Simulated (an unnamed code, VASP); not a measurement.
# Si2Ru2N in VASP and in the unnamed code

The input INCAR:

```
PREC = Accurate ; ENCUT = 600
EDIFF = 1E-6 ; ISMEAR = 0
SIGMA = 0.1 ; LREAL = F
LASPH = T ; NELM = 80
ALGO = Normal ; ISIF = 3
LWAVE = F ; LCHARG = F
GGA = PE ; IBRION = 2
NSW = 90 ; EDIFFG = -0.04
```

File KPOINTS:

```
Automatic mesh
0
Gamma
  6 6 4
```

POSCAR

```
Si2Ru2N
1.0
    4.1639515453      0.0000000000      0.0000000000
   -2.0819757726      3.6060878183      0.0000000000
    0.0000000000      0.0000000000      4.9456059409
Si Ru N
2 2 1
Direct
    0.3333333333      0.6666666667      0.0000000000
    0.6666666667      0.3333333333      0.0000000000
    0.3333333333      0.6666666667      0.5000000000
    0.6666666667      0.3333333333      0.5000000000
    0.0000000000      0.0000000000      0.0000000000
```

Input for the unnamed code:

```yaml
crystal:
  lattice:
    - [4.1639515453, 0.0, 0.0]
    - [-2.0819757726, 3.6060878183, 0.0]
    - [0.0, 0.0, 4.9456059409]
  atoms:
    - { symbol: Si, position: [0.3333333333, 0.6666666667, 0.0] }
    - { symbol: Si, position: [0.6666666667, 0.3333333333, 0.0] }
    - { symbol: Ru, position: [0.3333333333, 0.6666666667, 0.5] }
    - { symbol: Ru, position: [0.6666666667, 0.3333333333, 0.5] }
    - { symbol: "N", position: [0.0, 0.0, 0.0] }
basis:
  ecutwfc: 420
kpoints:
  mp_grid: { grid: [6, 6, 4] }
hamiltonian:
  xc: pbe
scf:
  occupations: { method: gaussian, width: 0.1 }
  lower_state_search: "off"
output:
  forces: true
  stress: true
  eigenvalues: true
relax:
  adjacent_minimum: "off"
  f_tol: 0.04
  max_steps: 70
  cell: { stress_tol: 0.4 }
```

Alike in both runs: task relaxation of cell and atoms; functional PBE; k mesh 6 × 6 × 4; occupations gaussian, width 0.1 eV; no spin polarisation.

|  | VASP | unnamed code |
| --- | --- | --- |
| version | VASP 6.6.1 | unnamed code |
| potentials or method | VASP PAW PBE potentials, release 64 (Si, Ru_pv, N), cutoff 600 eV | scalar-relativistic, plane waves, PAW |
| valence electrons in the cell | 41 | 45 |

|  | VASP | unnamed code | unnamed code less VASP |
| --- | --- | --- | --- |
| gap on the k mesh at the Fermi level, each at its own relaxed structure (eV) | none | none | - |
| relaxed volume (Å³/atom) | 14.91 | 14.87 | -0.034 |
| relaxed cell length with the largest relative difference (Å) | 4.158 | 4.151 | -0.0069 |

A gap of «none» marks a metal or a gap that the smearing closes. VASP's potentials hold 41 valence electrons a cell and the unnamed code's 45, so a difference there can come from the potentials and not from the codes.

Noted on VASP's run: too few bands were computed for a metal, which may touch its energy and stress.

Cost of the runs:

|  | VASP | unnamed code |
| --- | --- | --- |
| wall time | not given | 23 s |
| run on | 1 core | 1 thread |
| processor | Intel Xeon Platinum 8259CL (Skylake/Cascade Lake) | Intel Xeon at 2.5 GHz (Skylake/Cascade Lake) |
| launch command | `mpirun -np 1 vasp_std > vasp.out` | `dft run input.yaml --threads 1 --pin off --max-ram 2560MiB --backend cpu --events-out ev --progress --plain --runs-dir out` |

Each run was timed once on a host shared with other jobs, which can slow it. The unnamed code's time covers its whole relaxation, of 4 steps. The unnamed code was a development build. These times show the scale of the cost.

Follow-up:

There is a warning in the output of the VASP run above:

```
Your highest band is occupied at some k-points! Unless you are
performing a calculation for an insulator or semiconductor, without
unoccupied bands, you have included TOO FEW BANDS!! Please increase
the parameter NBANDS in file INCAR to ensure that the highest band
is unoccupied at all k-points. It is always recommended to include
a few unoccupied bands to accelerate the convergence of
molecular-dynamics runs (even for insulators or semiconductors),
since the presence of unoccupied bands improves wavefunction
prediction and helps to suppress 'band-crossings'.
```

With 24 bands the highest one wasn't always empty. A run without an empty band can't tell whether further states should be occupied, and if they should, its results are off.

So the calculation was run again with this line in the INCAR, all else as before:

```
NBANDS = 34
```

The warning no longer appears.

|  | first run | second run |
| --- | --- | --- |
| relaxed volume per atom (Å³) | 14.91 | 14.91 |
| relaxed length of the first cell vector (Å) | 4.158 | 4.157 |

Here the values hardly move, which could only be known by checking.

Both runs used VASP 6.6.1, the later one in a build with local bug fixes.
